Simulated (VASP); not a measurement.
Set up this calculation in VASP 6.6.1, as the native input.

```yaml
Task: relaxation of cell and atoms
Functional: PBE
Potentials_or_basis: VASP PAW PBE potentials, release 64 (Zr_sv, W_sv, Se)
Cutoff: 500 eV
k_mesh: 3 × 3 × 3
Occupations: gaussian, width 0.15 eV
Spin: no spin polarisation
Dipole_correction: no
Further_INCAR_settings: ALGO = Normal; EDIFF = 1e-07; IBRION = 2; EDIFFG = -0.08; NSW = 36; ISIF = 3
```

The structure of ZrWSe3 lies in POSCAR:

```
ZrWSe3
1.0
    3.5017849300      2.0217564700      3.1892785300
   -3.5017849300      2.0217564700      3.1892785300
    0.0000000000     -4.0435129400      3.1892785300
Zr W Se
1 1 3
Direct
    0.5000000000      0.5000000000      0.5000000000
    0.0000000000      0.0000000000      0.0000000000
    0.0000000000      0.0000000000      0.5000000000
    0.5000000000      0.0000000000      0.0000000000
    0.0000000000      0.5000000000      0.0000000000
```

The cell was generated, and may not be a known phase.

The input as run:

INCAR

```
SYSTEM = ZrWSe3
  PREC = Accurate
  ENCUT = 500
  EDIFF = 1E-7
  ISMEAR = 0
  SIGMA = 0.15
  LREAL = .FALSE.
  LASPH = .TRUE.
  NELM = 120
  ALGO = Normal
  ISIF = 3
  LWAVE = .FALSE.
  LCHARG = .FALSE.
  GGA = PE
  IBRION = 2
  NSW = 36
  EDIFFG = -0.08
  GGA_COMPAT = .FALSE.
  NELMIN = 4
```

KPOINTS

```
regular mesh
0
G
  3 3 3
  0 0 0
```

Potentials or basis: VASP PAW PBE potentials, release 64 (Zr_sv, W_sv, Se).

Command:

```console
$ cat potpaw_PBE.64/Zr_sv/POTCAR potpaw_PBE.64/W_sv/POTCAR potpaw_PBE.64/Se/POTCAR > POTCAR
$ mpirun -np 1 vasp_std > vasp.out
```

Results of the run:

The relaxed volume is 23.59 Å³/atom. The relaxed cell is a = 4.916 Å, b = 4.916 Å, c = 4.916 Å, α = 85.90°, β = 85.90°, γ = 85.90°, the space group after relaxing (to 0.1 Å) is R-3m (No. 166) and the energy gained by relaxing is 120.9 meV/atom. The ionic steps are 3 and the pressure after relaxing is -0.2 GPa.

Caveat: the k points lie up to 0.43 Å⁻¹ apart in the final cell; the highest band isn't always empty, so the run may have too few bands.

It took 100 s on 1 thread of Intel Xeon 8481C, on a shared host, peak memory 0.26 GiB.

A closer look at the VASP input:

The output of the VASP run above holds a warning:

```
Your highest band is occupied at some k-points! Unless you are
performing a calculation for an insulator or semiconductor, without
unoccupied bands, you have included TOO FEW BANDS!! Please increase
the parameter NBANDS in file INCAR to ensure that the highest band
is unoccupied at all k-points. It is always recommended to include
a few unoccupied bands to accelerate the convergence of
molecular-dynamics runs (even for insulators or semiconductors),
since the presence of unoccupied bands improves wavefunction
prediction and helps to suppress 'band-crossings'.
```

With 26 bands the highest one wasn't always empty. A run without an empty band can't tell whether further states should be occupied, and if they should, its results are off.

The run was repeated with this line in the INCAR, all else as before:

```
NBANDS = 37
```

The warning no longer appears.

|  | first run | second run |
| --- | --- | --- |
| relaxed volume per atom (Å³) | 23.59 | 23.59 |
| relaxed length of the first cell vector (Å) | 4.916 | 4.916 |

Here the values hardly move, which could only be known by checking.

Both runs used VASP 6.6.1, the later one in a build with local bug fixes. The second took 63 s on one core of an Intel Xeon 6975P-C, on a shared host.
